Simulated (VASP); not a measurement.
# Vibrations of BiTeBr at several levels of theory, part 3 of 3

How much do the zone-centre frequencies of BiTeBr depend on the functional? The starting structure is a computed structure from the Materials Project.

VASP 6.6.1.

Results so far: LDA A1 (2) 160.6 cm⁻¹; LDA at the given cell A1 (2) 153.9 cm⁻¹; PBEsol A1 (2) 158.8 cm⁻¹.

### 5. Modes with PBE

Level of this step: PBE; plane waves and PAW (Bi_d, Te, Br) (VASP).

PBE, the usual starting point, adds the gradient of the density. The cell comes from a relaxation at this level, not shown (117.24 Å³).

INCAR

```
SYSTEM = BiTeBr
PREC = Accurate
ENCUT = 450
EDIFF = 1E-08
NELM = 100
ISMEAR = 0
SIGMA = 0.03
LREAL = .FALSE.
ALGO = Normal
GGA = PE
NBANDS = 20
LORBIT = 11
LWAVE = .FALSE.
LCHARG = .FALSE.
KPAR = 2
IBRION = 8
LEPSILON = .TRUE.
ISIF = 2
```

POSCAR

```
BiTeBr
1.0
    4.3473638425      0.0000000000      0.0000000000
   -2.1736819213      3.7649275272      0.0000000000
    0.0000000000      0.0000000000      7.1632738258
Bi Te Br
1 1 1
Direct
    0.0000000000      0.0000000000      0.0051883043
    0.3333333333      0.6666666667      0.2484078221
    0.6666666667      0.3333333333      0.7464038736
```

KPOINTS

```
Automatic mesh
0
Gamma
6 6 4
0 0 0
```

Potentials, in the order of the species: Bi_d, Te and Br (PBE family, release 64).

Command:

```
$ mpirun -np 2 vasp_std
```

What it wrote:

```text
[banner, memory and clock lines left out]
running    2 mpi-ranks, on    1 nodes
[...]
LDA part: xc-table for (Slater+PW92), standard interpolation
 POSCAR, INCAR and KPOINTS ok, starting setup
[...]
entering main loop
       N       E                     dE             d eps       ncg     rms          rms(c)
DAV:   1     0.219296032037E+03    0.21930E+03   -0.11806E+04   960   0.115E+03
DAV:   2     0.896191899141E+01   -0.21033E+03   -0.20336E+03  1144   0.297E+02
DAV:   3    -0.999834518676E+01   -0.18960E+02   -0.18775E+02  1212   0.102E+02
DAV:   4    -0.105147380859E+02   -0.51639E+00   -0.51597E+00  1128   0.200E+01
[...]
DAV:  15    -0.101902550451E+02   -0.17414E-07   -0.31306E-08  1112   0.132E-03    0.602E-04
DAV:  16    -0.101902550898E+02   -0.44719E-07   -0.25408E-08   916   0.101E-03    0.146E-04
DAV:  17    -0.101902550931E+02   -0.33319E-08   -0.21930E-09   704   0.360E-04
   1 F= -.10190255E+02 E0= -.10190255E+02  d E =-.179642E-17
 Linear response reoptimize wavefunctions to high precision
[...]
RMM:  14    -0.141114534323E+00    0.11260E-08    0.15694E-08  3630   0.665E-06    0.303E-07
 first order change of Fermi-energy   0.21427E-04
 force on displaced ion       3 direction 1 :  -1.321  -0.000  -0.000
 Born effective charge ion    3 direction 1 :  -2.873  -0.000  -0.000
 Linear response progress:
  Degree of freedom:   6/  6
       N       E                     dE             d eps       ncg     rms          rms(c)
RMM:   1    -0.158035389102E+00   -0.15804E+00    0.12558E-01  2050   0.157E+00
RMM:   2    -0.157763884210E+00    0.27150E-03   -0.22493E-03  1655   0.288E-01    0.793E-02
RMM:   3    -0.157906952197E+00   -0.14307E-03   -0.25404E-04  1829   0.952E-02    0.436E-02
RMM:   4    -0.158040233362E+00   -0.13328E-03   -0.60561E-05  1773   0.419E-02    0.204E-02
[...]
RMM:  14    -0.158095435427E+00    0.15738E-07    0.22011E-08  1817   0.120E-05    0.217E-06
RMM:  15    -0.158095423255E+00    0.12172E-07   -0.37288E-09  1684   0.761E-06    0.831E-07
RMM:  16    -0.158095425643E+00   -0.23878E-08   -0.12897E-08  1332   0.599E-06    0.181E-07
 first order change of Fermi-energy  -0.37175E+00
 force on displaced ion       3 direction 3 :  -0.000  -0.000  -3.048
 Born effective charge ion    3 direction 3 :   0.000  -0.000  -1.192
 Born effective charges drift removed
 Linear response finished
```

Run time: 6.4 min. Hardware: 2 MPI ranks of Intel Xeon 6975P-C (Granite Rapids), shared host; peak memory 1.2 GiB; 13 min of CPU time.

OUTCAR, selected parts (step 5):

```text
  Total        0.0059864      0.0059864      0.0019922     -0.0000000      0.0000000      0.0000000
  in kB        0.0818055      0.0818055      0.0272245     -0.0000000      0.0000000      0.0000000
  external PRESSURE =       0.0636118 kB  Pullay stress =       0.0000000 kB

 POSITION                                       TOTAL-FORCE (eV/Angst)
 -----------------------------------------------------------------------------------
      0.00000      0.00000      0.03717        -0.000000      0.000000      0.000349
     -0.00000      2.50995      1.77941         0.000000     -0.000000     -0.001182
      2.17368      1.25498      5.34670        -0.000000      0.000000      0.000833
 -----------------------------------------------------------------------------------
    total drift:                                0.000000     -0.000000     -0.000138

 MACROSCOPIC STATIC DIELECTRIC TENSOR (including local field effects in DFT)
 ------------------------------------------------------
          10.952430    -0.000000    -0.000000
          -0.000000    10.952430    -0.000000
           0.000000     0.000000     4.766101
 ------------------------------------------------------

 MACROSCOPIC STATIC DIELECTRIC TENSOR IONIC CONTRIBUTION
 ------------------------------------------------------
          20.864488    -0.000000     0.000000
          -0.000000    20.864488     0.000000
           0.000000     0.000000     0.732366
 ------------------------------------------------------

[... 1 part as in an earlier step ...]

[... 1 further part left out ...]
```

With PBE the modes are A1 (2) 152.9, A1 (1) 109.8, E (2) 109.2, E (1) 68.1 cm⁻¹; the largest shift is -9.3 cm⁻¹, in E (1), from LDA.

### 6. Modes with PBEsol + D3(BJ)

D3 with Becke-Johnson damping keeps a finite attraction at short range. The cell comes from a relaxation at this level, not shown (95.50 Å³).

INCAR, as its differences from that of step 5:

```diff
@@ -9,3 +9,4 @@
 ALGO = Normal
-GGA = PE
+GGA = PS
+IVDW = 12
 NBANDS = 20
@@ -15,4 +16,6 @@
 KPAR = 2
-IBRION = 8
-LEPSILON = .TRUE.
+IBRION = 6
+NFREE = 2
+POTIM = 0.015
+NSW = 1
 ISIF = 2
```

POSCAR

```
BiTeBr
1.0
    4.2015126967      0.0000000000      0.0000000000
   -2.1007563484      3.6386167297      0.0000000000
    0.0000000000      0.0000000000      6.2467915766
Bi Te Br
1 1 1
Direct
    0.0000000000      0.0000000000      0.0069424943
    0.3333333333      0.6666666667      0.2871186915
    0.6666666667      0.3333333333      0.7059388142
```

KPOINTS is that of step 5.

Command:

```
$ mpirun -np 2 vasp_std
```

What it wrote:

```text
[banner, memory and clock lines left out]
running    2 mpi-ranks, on    1 nodes
[...]
[... a notice as in an earlier step ...]

 LDA part: xc-table for (Slater+PW92), standard interpolation
 POSCAR, INCAR and KPOINTS ok, starting setup
[...]
entering main loop
       N       E                     dE             d eps       ncg     rms          rms(c)
DAV:   1     0.220308396810E+03    0.22031E+03   -0.12032E+04   960   0.120E+03
DAV:   2     0.856072056658E+01   -0.21175E+03   -0.20404E+03  1092   0.313E+02
DAV:   3    -0.107399517347E+02   -0.19301E+02   -0.19087E+02  1212   0.105E+02
DAV:   4    -0.112571731070E+02   -0.51722E+00   -0.51663E+00  1096   0.198E+01
[...]
DAV:  14    -0.110461855112E+02    0.23063E-07   -0.14132E-07  1088   0.267E-03    0.632E-04
DAV:  15    -0.110461854914E+02    0.19798E-07   -0.14518E-08   840   0.702E-04    0.494E-04
DAV:  16    -0.110461854985E+02   -0.71150E-08   -0.27588E-09   656   0.437E-04
   1 F= -.12141245E+02 E0= -.12141245E+02  d E =-.691813E-11
[... from here on, the cycles between the ionic steps are left out ...]
   2 F= -.12140831E+02 E0= -.12140831E+02  d E =-.255209E-11
   3 F= -.12140831E+02 E0= -.12140831E+02  d E =-.254619E-11
   4 F= -.12140173E+02 E0= -.12140173E+02  d E =-.997911E-12
   5 F= -.12140142E+02 E0= -.12140142E+02  d E =-.422686E-12
   6 F= -.12140717E+02 E0= -.12140717E+02  d E =-.349961E-12
   7 F= -.12140717E+02 E0= -.12140717E+02  d E =-.349665E-12
   8 F= -.12140320E+02 E0= -.12140320E+02  d E =-.166215E-11
   9 F= -.12140371E+02 E0= -.12140371E+02  d E =-.374486E-12
  10 F= -.12141042E+02 E0= -.12141042E+02  d E =-.113962E-11
  11 F= -.12141042E+02 E0= -.12141042E+02  d E =-.113820E-11
  12 F= -.12140894E+02 E0= -.12140894E+02  d E =-.207116E-11
  13 F= -.12140879E+02 E0= -.12140879E+02  d E =-.294457E-12
 Finite differences progress:
  Degree of freedom:   6/  6
  Displacement:        2/  2
  Total:              12/ 12
```

Elapsed: 2.2 min, on 2 MPI ranks; peak memory 0.81 GiB; 4.5 min of CPU time.

Parts of OUTCAR (step 6):

```text
 Edisp (eV)   -1.09496

 Edisp (eV)   -1.09515

  Total      -0.05708    -0.05708    -0.08019     0.00000     0.00000     0.00000
  in kB      -0.95767    -0.95767    -1.34536     0.00000     0.00000     0.00000
  external pressure =       -1.09 kB  Pullay stress =        0.00 kB

 POSITION                                       TOTAL-FORCE (eV/Angst)
 -----------------------------------------------------------------------------------
      0.00000      0.00000      0.04337        -0.000000      0.000000     -0.034742
     -0.00000      2.42574      1.79357         0.000000      0.000000     -0.012999
      2.10076      1.21287      4.39485        -0.000000      0.000000      0.047741
 -----------------------------------------------------------------------------------
    total drift:                                0.000000     -0.000000     -0.000182

  FREE ENERGIE OF THE ION-ELECTRON SYSTEM (eV)
  ---------------------------------------------------
  free  energy   TOTEN  =       -12.1408785469 eV

  energy  without entropy=      -12.1408785469  energy(sigma->0) =      -12.14087855

[... 1 part as in an earlier step ...]

[... 2 further parts left out ...]
[key lines of the parts left out:]
E-fermi :   4.8753
```

The last energy, forces and stress in OUTCAR belong to the last displaced cell, not to that of POSCAR.

With PBEsol + D3(BJ) the modes are A1 (2) 165.0, E (2) 120.1, A1 (1) 115.0, E (1) 80.8 cm⁻¹; the largest shift is +4.4 cm⁻¹, in A1 (2), from LDA.

### 7. Modes with r2SCAN

r2SCAN adds the kinetic-energy density, costs more than a GGA and is run with LASPH. The cell comes from a relaxation at this level, not shown (110.49 Å³).

INCAR, as its differences from that of step 6:

```diff
@@ -9,4 +9,4 @@
 ALGO = Normal
-GGA = PS
-IVDW = 12
+METAGGA = R2SCAN
+LASPH = .TRUE.
 NBANDS = 20
```

POSCAR

```
BiTeBr
1.0
    4.3177004387      0.0000000000      0.0000000000
   -2.1588502194      3.7392382658      0.0000000000
    0.0000000000      0.0000000000      6.8439471930
Bi Te Br
1 1 1
Direct
    0.0000000000      0.0000000000      0.0064728576
    0.3333333333      0.6666666667      0.2591192263
    0.6666666667      0.3333333333      0.7344079160
```

KPOINTS is that of step 6.

Command:

```
$ mpirun -np 2 vasp_std
```

What it wrote:

```text
[banner, memory and clock lines left out]
running    2 mpi-ranks, on    1 nodes
[...]
[... a notice as in an earlier step ...]

 LDA part: xc-table for (None), standard interpolation
 POSCAR, INCAR and KPOINTS ok, starting setup
[...]
entering main loop
       N       E                     dE             d eps       ncg     rms          rms(c)
DAV:   1     0.126432943871E+03    0.12643E+03   -0.12113E+04   960   0.118E+03
DAV:   2    -0.851409472592E+02   -0.21157E+03   -0.20453E+03  1136   0.304E+02
DAV:   3    -0.104480812608E+03   -0.19340E+02   -0.19102E+02  1180   0.105E+02
DAV:   4    -0.105014359061E+03   -0.53355E+00   -0.53302E+00  1136   0.208E+01
[...]
DAV:  15    -0.988538623259E+02   -0.30977E-06   -0.51227E-07  1088   0.602E-03    0.101E-03
DAV:  16    -0.988538623024E+02    0.23452E-07   -0.39564E-08  1096   0.120E-03    0.614E-04
DAV:  17    -0.988538623079E+02   -0.54592E-08   -0.91542E-09   688   0.814E-04
   1 F= -.98853862E+02 E0= -.98853862E+02  d E =-.296055E-14
[... from here on, the cycles between the ionic steps are left out ...]
   2 F= -.98853525E+02 E0= -.98853525E+02  d E =-.128098E-14
   3 F= -.98853525E+02 E0= -.98853525E+02  d E =-.127890E-14
   4 F= -.98852833E+02 E0= -.98852833E+02  d E =-.923851E-13
   5 F= -.98852826E+02 E0= -.98852826E+02  d E =-.493848E-16
   6 F= -.98853389E+02 E0= -.98853389E+02  d E =-.666333E-15
   7 F= -.98853389E+02 E0= -.98853389E+02  d E =-.665751E-15
   8 F= -.98853076E+02 E0= -.98853076E+02  d E =-.488289E-15
   9 F= -.98853044E+02 E0= -.98853044E+02  d E =-.174363E-13
  10 F= -.98853701E+02 E0= -.98853701E+02  d E =-.166296E-14
  11 F= -.98853701E+02 E0= -.98853701E+02  d E =-.165933E-14
  12 F= -.98853505E+02 E0= -.98853505E+02  d E =-.423294E-15
  13 F= -.98853511E+02 E0= -.98853511E+02  d E =-.213656E-13
 Finite differences progress:
  Degree of freedom:   6/  6
  Displacement:        2/  2
  Total:              12/ 12
```

Elapsed: 11 min, on 2 MPI ranks; peak memory 0.9 GiB; 22 min of CPU time.

OUTCAR, selected parts (step 7):

```text
  Total       -0.0544711     -0.0544711     -0.0921264      0.0000000     -0.0000000      0.0000000
  in kB       -0.7898317     -0.7898317     -1.3358335      0.0000000     -0.0000000      0.0000000
  external PRESSURE =      -0.9718323 kB  Pullay stress =       0.0000000 kB

 POSITION                                       TOTAL-FORCE (eV/Angst)
 -----------------------------------------------------------------------------------
      0.00000      0.00000      0.04430        -0.000000     -0.000000     -0.039869
     -0.00000      2.49283      1.77340         0.000000     -0.000000     -0.006005
      2.15885      1.24641      5.01125         0.000000      0.000000      0.045874
 -----------------------------------------------------------------------------------
    total drift:                                0.000000      0.000000      0.001053

  FREE ENERGIE OF THE ION-ELECTRON SYSTEM (eV)
  ---------------------------------------------------
  free  energy   TOTEN  =       -98.8535113992 eV

  energy  without entropy=      -98.8535113992  energy(sigma->0) =      -98.85351140

[... 1 part as in an earlier step ...]

[... 2 further parts left out ...]
[key lines of the parts left out:]
E-fermi :   2.8783
```

With r2SCAN the modes are A1 (2) 158.8, E (2) 114.1, A1 (1) 112.9, E (1) 68.5 cm⁻¹; the largest shift is -8.9 cm⁻¹, in E (1), from LDA.

### 8. Modes with r2SCAN + rVV10

rVV10 adds a nonlocal correlation energy for dispersion. The cell comes from a relaxation at this level, not shown (105.48 Å³).

INCAR, as its differences from that of step 7:

```diff
@@ -10,2 +10,6 @@
 METAGGA = R2SCAN
+LUSE_VDW = .TRUE.
+IVDW_NL = 2
+BPARAM = 11.95
+CPARAM = 0.0093
 LASPH = .TRUE.
```

POSCAR

```
BiTeBr
1.0
    4.2889649009      0.0000000000      0.0000000000
   -2.1444824505      3.7143525602      0.0000000000
    0.0000000000      0.0000000000      6.6213886049
Bi Te Br
1 1 1
Direct
    0.0000000000      0.0000000000      0.0069769634
    0.3333333333      0.6666666667      0.2693359969
    0.6666666667      0.3333333333      0.7236870397
```

KPOINTS is that of step 7.

Command:

```
$ mpirun -np 2 vasp_std
```

What it wrote:

```text
[banner, memory and clock lines left out]
running    2 mpi-ranks, on    1 nodes
[...]
|                                                                             |
|               ----> ADVICE to this user running VASP <----                  |
|                                                                             |
|     You have switched on vdW-DFT.                                           |
|     This routine was written and supplied by Jiri Klimes. We recommend      |
|     that you carefully read and cite the following publications:            |
|       J. Klimes, D.R. Bowler, A. Michelides                                 |
|          J. Phys.: Cond Matt. 22 022201 (2010)                              |
|       J. Klimes, D.R. Bowler, A. Michelides                                 |
|          Phys. Rev. B. 83, 195131 (2011)                                    |
|     and references therein.                                                 |
|                                                                             |

[...]
Total rVV10 correction in eV:      0.7957330    33.3157173
DAV:  17    -0.980446141526E+02    0.44538E-08   -0.97547E-09   668   0.810E-04
Total rVV10 correction in eV:      0.7957331    33.3157173
Total rVV10 correction in eV:      0.7957331    33.3157173
Total rVV10 correction in eV:      0.7957332    33.3157173
Total rVV10 correction in eV:      0.7957332    33.3157173
   1 F= -.98044614E+02 E0= -.98044614E+02  d E =-.139064E-19
[... from here on, the cycles between the ionic steps are left out ...]
   2 F= -.98044259E+02 E0= -.98044259E+02  d E =-.425122E-20
   3 F= -.98044259E+02 E0= -.98044259E+02  d E =-.424232E-20
   4 F= -.98043535E+02 E0= -.98043535E+02  d E =-.128212E-17
   5 F= -.98043567E+02 E0= -.98043567E+02  d E =-.649928E-22
   6 F= -.98044121E+02 E0= -.98044121E+02  d E =-.688061E-21
   7 F= -.98044121E+02 E0= -.98044121E+02  d E =-.687266E-21
   8 F= -.98043788E+02 E0= -.98043788E+02  d E =-.242931E-20
   9 F= -.98043755E+02 E0= -.98043755E+02  d E =-.799408E-19
  10 F= -.98044439E+02 E0= -.98044439E+02  d E =-.256277E-20
  11 F= -.98044439E+02 E0= -.98044439E+02  d E =-.255799E-20
  12 F= -.98044247E+02 E0= -.98044247E+02  d E =-.555795E-21
  13 F= -.98044264E+02 E0= -.98044264E+02  d E =-.320466E-18
 Finite differences progress:
  Degree of freedom:   6/  6
  Displacement:        2/  2
  Total:              12/ 12
```

Wall time 19 min (2 MPI ranks); peak memory 1.2 GiB.

From OUTCAR (step 8):

```text
  Total       -0.0570688     -0.0570688     -0.0870891      0.0000000      0.0000000      0.0000000
  in kB       -0.8668120     -0.8668120     -1.3227867      0.0000000      0.0000000      0.0000000
  external PRESSURE =      -1.0188036 kB  Pullay stress =       0.0000000 kB

 POSITION                                       TOTAL-FORCE (eV/Angst)
 -----------------------------------------------------------------------------------
      0.00000      0.00000      0.04620        -0.000000      0.000000     -0.039321
     -0.00000      2.47624      1.78338         0.000000      0.000000     -0.007524
      2.14448      1.23812      4.77681         0.000000     -0.000000      0.046845
 -----------------------------------------------------------------------------------
    total drift:                                0.000000     -0.000000     -0.001184

  FREE ENERGIE OF THE ION-ELECTRON SYSTEM (eV)
  ---------------------------------------------------
  free  energy   TOTEN  =       -98.0442638697 eV

  energy  without entropy=      -98.0442638697  energy(sigma->0) =      -98.04426387

[... 1 part as in an earlier step ...]

[... 2 further parts left out ...]
[key lines of the parts left out:]
E-fermi :   3.5020
```

With r2SCAN + rVV10 the modes are A1 (2) 161.3, E (2) 116.4, A1 (1) 114.5, E (1) 71.9 cm⁻¹; the largest shift is -5.5 cm⁻¹, in E (1), from LDA.

### 9. All runs side by side

```tsv
run	A1 (2)	E (2)	A1 (1)	E (1)	method	core minutes
LDA	160.6	117.6	110.9	77.4	perturbation theory	11.0
LDA at the given cell	153.9	112.4	108.4	73.4	perturbation theory	10.8
PBEsol	158.8	114.6	110.0	74.8	perturbation theory	11.8
PBE	152.9	109.2	109.8	68.1	perturbation theory	12.8
PBEsol + D3(BJ)	165.0	120.1	115.0	80.8	finite displacements	4.5
r2SCAN	158.8	114.1	112.9	68.5	finite displacements	22.3
r2SCAN + rVV10	161.3	116.4	114.5	71.9	finite displacements	38.6
```

Modes are in cm⁻¹, degenerate ones as one, matched between runs by symmetry and order. A number in brackets counts the listed modes of one symmetry from the lowest. The symmetry labels come from an automatic analysis and can be wrong where levels nearly coincide. Core minutes are wall time times ranks of the run shown, on a shared host.

### 10. Outcome

```yaml
a1_2_lda: 160.6 cm⁻¹
e_1_lda: 77.4 cm⁻¹
a1_2_lda_at_the_given_cell: 153.9 cm⁻¹
e_1_lda_at_the_given_cell: 73.4 cm⁻¹
a1_2_pbesol: 158.8 cm⁻¹
e_1_pbesol: 74.8 cm⁻¹
a1_2_pbe: 152.9 cm⁻¹
e_1_pbe: 68.1 cm⁻¹
a1_2_pbesol_d3_bj: 165.0 cm⁻¹
e_1_pbesol_d3_bj: 80.8 cm⁻¹
a1_2_r2scan: 158.8 cm⁻¹
e_1_r2scan: 68.5 cm⁻¹
a1_2_r2scan_rvv10: 161.3 cm⁻¹
e_1_r2scan_rvv10: 71.9 cm⁻¹
```

Among the runs matched mode by mode, on the cells relaxed at each level, the A1 (2) mode of BiTeBr, the highest of the listed ones in the run with LDA, lies between 153 cm⁻¹ (PBE) and 165 cm⁻¹ (PBEsol + D3(BJ)). Among the runs matched mode by mode, on the cells relaxed at each level, the E (1) mode of BiTeBr, the lowest of the listed ones in the run with LDA, lies between 68.1 cm⁻¹ (PBE) and 80.8 cm⁻¹ (PBEsol + D3(BJ)). Taking the given cell, +11.9 % in volume, instead of the one relaxed with LDA moves A1 (2) by -6.7 cm⁻¹. The edges differ by a +1.8 %, b +1.8 % and c +8.0 %. Some levels use perturbation theory and the others finite displacements, so their times can't be compared. LASPH is on in some of these runs and off in others, which adds a little to the differences. The dielectric constants and Born charges in the logs aren't compared here; at a small gap they can be far off, and in a run without a gap they mean nothing. The bonds form layers, and most of these levels lack the dispersion that acts between them, which bears on the cells and on modes in which layers move against each other. Spin-orbit coupling is left out, which can matter with elements this heavy. The relaxed cells differ from the given one by up to 8 % along an edge (PBEsol + D3(BJ)), so the modes are those of cells that far off. The frequencies are harmonic, and the splitting of polar modes by their long-range field is left out. Further runs on this material are not shown.

### A fault in the set-up: too coarse a k mesh for the dielectric tensor

The dielectric tensor of the phonon run in step 5 comes from a 6×6×4 mesh. It converges far more slowly with the k mesh than the energy does, because the transitions with the least energy weigh most and often lie in a small part of the zone. VASP doesn't warn of that, so only denser meshes can show it.

The rerun has a denser mesh (without the modes, to save time). Changes to INCAR:

```diff
-IBRION = 8
```

KPOINTS:

```
Automatic mesh
0
Gamma
12 12 8
0 0 0
```

VASP rounds the bands to 24 for these ranks. The runs side by side:

| run | k mesh | ε∞ xx | ε∞ zz | Born charge zz of the first Br (e) | wall time |
| --- | --- | --- | --- | --- | --- |
| first run | 6×6×4 | 10.952 | 4.766 | -1.192 | 6.4 min |
| the same again | 6×6×4 | 10.952 | 4.766 | -1.192 | 4.2 min |
| test | 9×9×6 | 10.449 | 4.719 | -1.200 | 4.3 min |
| rerun | 12×12×8 | 10.387 | 4.716 | -1.200 | 10 min |

The last step of the series changes these results by at most 0.062 in ε∞ and 0.001 e, which is about how well the rerun is converged in this setting. The first run was on 2 MPI ranks of Intel Xeon 6975P-C (Granite Rapids), shared host. The new runs used another build of VASP 6.6.1, on 16 MPI ranks of AMD EPYC (Zen 3) in a virtual machine, shared host.

ε∞ xx goes from 10.952 to 10.387 (-5.2 %). These values supersede the first ones. Other numbers and conclusions above still rest on the first settings, and may be off too.

[Lines on the potential files, build, host, timing and source positions are cut from VASP's logs without a mark.]

[Logs are printed without paths, hosts, clocks, repeated set-up lines and the standing remarks that a program may print on its own settings, such as how far it seeks lower states.]

[Hosts, paths, dates, database ids (printed as entryN), source tags and the programs' standing remarks are cut or masked in the printed files.]
